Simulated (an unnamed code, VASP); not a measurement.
# LiV in VASP and in the unnamed code

Contents of INCAR:

```
SYSTEM = LiV
ALGO     = Normal         ! electronic algorithm
EDIFF    = 1E-7           ! SCF threshold, eV
EDIFFG   = -0.04          ! ionic threshold
ENCUT    = 600            ! plane-wave cutoff, eV
GGA      = PE             ! functional
IBRION   = 2              ! ionic algorithm
ISIF     = 3              ! what is computed and relaxed
ISMEAR   = 0              ! smearing method
ISPIN    = 2              ! spin polarisation
LASPH    = .True.         ! aspherical terms in the spheres
LCHARG   = .False.        ! write CHGCAR
LMAXMIX  = 4              ! l up to which the mixer works
LORBIT   = 11             ! projections on sites
LREAL    = .False.        ! projectors in reciprocal space
LWAVE    = .False.        ! write WAVECAR
MAGMOM   = 0.17 0.17 1.87 1.87 ! initial moments
NELM     = 150            ! most SCF steps
NSW      = 90             ! ionic steps
PREC     = Accurate       ! precision mode
SIGMA    = 0.1            ! smearing width, eV
```

File KPOINTS:

```
k-points
0
Gamma
  6 6 4
  0 0 0
```

Contents of POSCAR:

```
LiV
1.0
    3.4108439597      0.0000000000      0.0000000000
   -1.7054219798      2.9538775174      0.0000000000
    0.0000000000      0.0000000000      5.4623489776
Li V
2 2
Direct
    0.3333333333      0.6666666667      0.0000000000
    0.6666666667      0.3333333333      0.5000000000
    0.3333333333      0.6666666667      0.3821000000
    0.6666666667      0.3333333333      0.8821000000
```

Input for the unnamed code:

```yaml
crystal:
  lattice:
    - [3.4108439597, 0.0, 0.0]
    - [-1.7054219798, 2.9538775174, 0.0]
    - [0.0, 0.0, 5.4623489776]
  atoms:
    - { symbol: Li, position: [0.3333333333, 0.6666666667, 0.0], spin: 0.17 }
    - { symbol: Li, position: [0.6666666667, 0.3333333333, 0.5], spin: 0.17 }
    - { symbol: V, position: [0.3333333333, 0.6666666667, 0.3821], spin: 1.87 }
    - { symbol: V, position: [0.6666666667, 0.3333333333, 0.8821], spin: 1.87 }
basis:
  ecutwfc: 420
kpoints:
  mp_grid: { grid: [6, 6, 4] }
hamiltonian:
  xc: pbe
scf:
  occupations: { method: gaussian, width: 0.1 }
  lower_state_search: "off"
output:
  forces: true
  stress: true
  eigenvalues: true
  populations: true
magnetization:
  spin_polarized: true
relax:
  adjacent_minimum: "off"
  f_tol: 0.04
  max_steps: 70
  cell: { stress_tol: 0.4 }
```

Alike in both runs: task relaxation of cell and atoms; functional PBE; k mesh 6 × 6 × 4; occupations gaussian, width 0.1 eV; collinear spin.

|  | VASP | unnamed code |
| --- | --- | --- |
| version | VASP 6.6.1 | unnamed code |
| potentials or method | VASP PAW PBE potentials, release 64 (Li_sv, V_sv), cutoff 600 eV | scalar-relativistic, plane waves, PAW |
| valence electrons in the cell | 32 | 32 |

```tsv
	VASP	unnamed code	unnamed code less VASP
gap on the k mesh at the Fermi level, each at its own relaxed structure (eV)	none	none	-
net moment per atom (μB)	2.02	2.03	+0.014
size of the moment on the site where the two differ most (μB)	2.99	2.84	-0.150
relaxed volume (Å³/atom)	20.84	22.85	+2.010
relaxed length of the cell vector where the two differ most in proportion (Å)	4.315	4.496	+0.1814
```

Site moments also hang on the region over which each program counts them. A gap of «none» marks a metal or a gap that the smearing closes. One of these differences is far larger than is usual between the two programs; its cause wasn't traced.

Noted on VASP's run: the cutoff is under 1.25 times that of the potentials, so the pressure is a little rough; the volume moved by over 15 %; too few bands were computed for a metal, which may touch its energy and stress.

Cost of the runs:

- unnamed code: 96 s of wall time on 1 thread of an Intel Xeon Platinum 8375C (Ice Lake), started by `dft run input.yaml --threads 1 --pin off --max-ram 2560MiB --backend cpu --events-out ev --progress --plain --runs-dir out`.

Each time is that of a single run on a shared host, so it is rough. The unnamed code's time covers its whole relaxation, of 14 steps. The unnamed code was a development build. These times show the scale of the cost.

A closer look at the VASP input:

The output of the VASP run above holds a warning:

```
Your highest band is occupied at some k-points! Unless you are
performing a calculation for an insulator or semiconductor, without
unoccupied bands, you have included TOO FEW BANDS!! Please increase
the parameter NBANDS in file INCAR to ensure that the highest band
is unoccupied at all k-points. It is always recommended to include
a few unoccupied bands to accelerate the convergence of
molecular-dynamics runs (even for insulators or semiconductors),
since the presence of unoccupied bands improves wavefunction
prediction and helps to suppress 'band-crossings'.
```

With 22 bands the highest one wasn't always empty. A run without an empty band can't tell whether further states should be occupied, and if they should, its results are off.

So the calculation was run again with this line in the INCAR, and nothing else changed:

```
NBANDS = 31
```

The warning no longer appears.

|  | first run | second run |
| --- | --- | --- |
| relaxed volume per atom (Å³) | 20.84 | 20.92 |
| relaxed length of the first cell vector (Å) | 4.315 | 4.321 |
| size of the cell's net moment (μB) | 8.06 | 8.07 |

Here the values hardly move, which could only be known by checking.

Both runs used VASP 6.6.1, the later one in a build with local bug fixes.
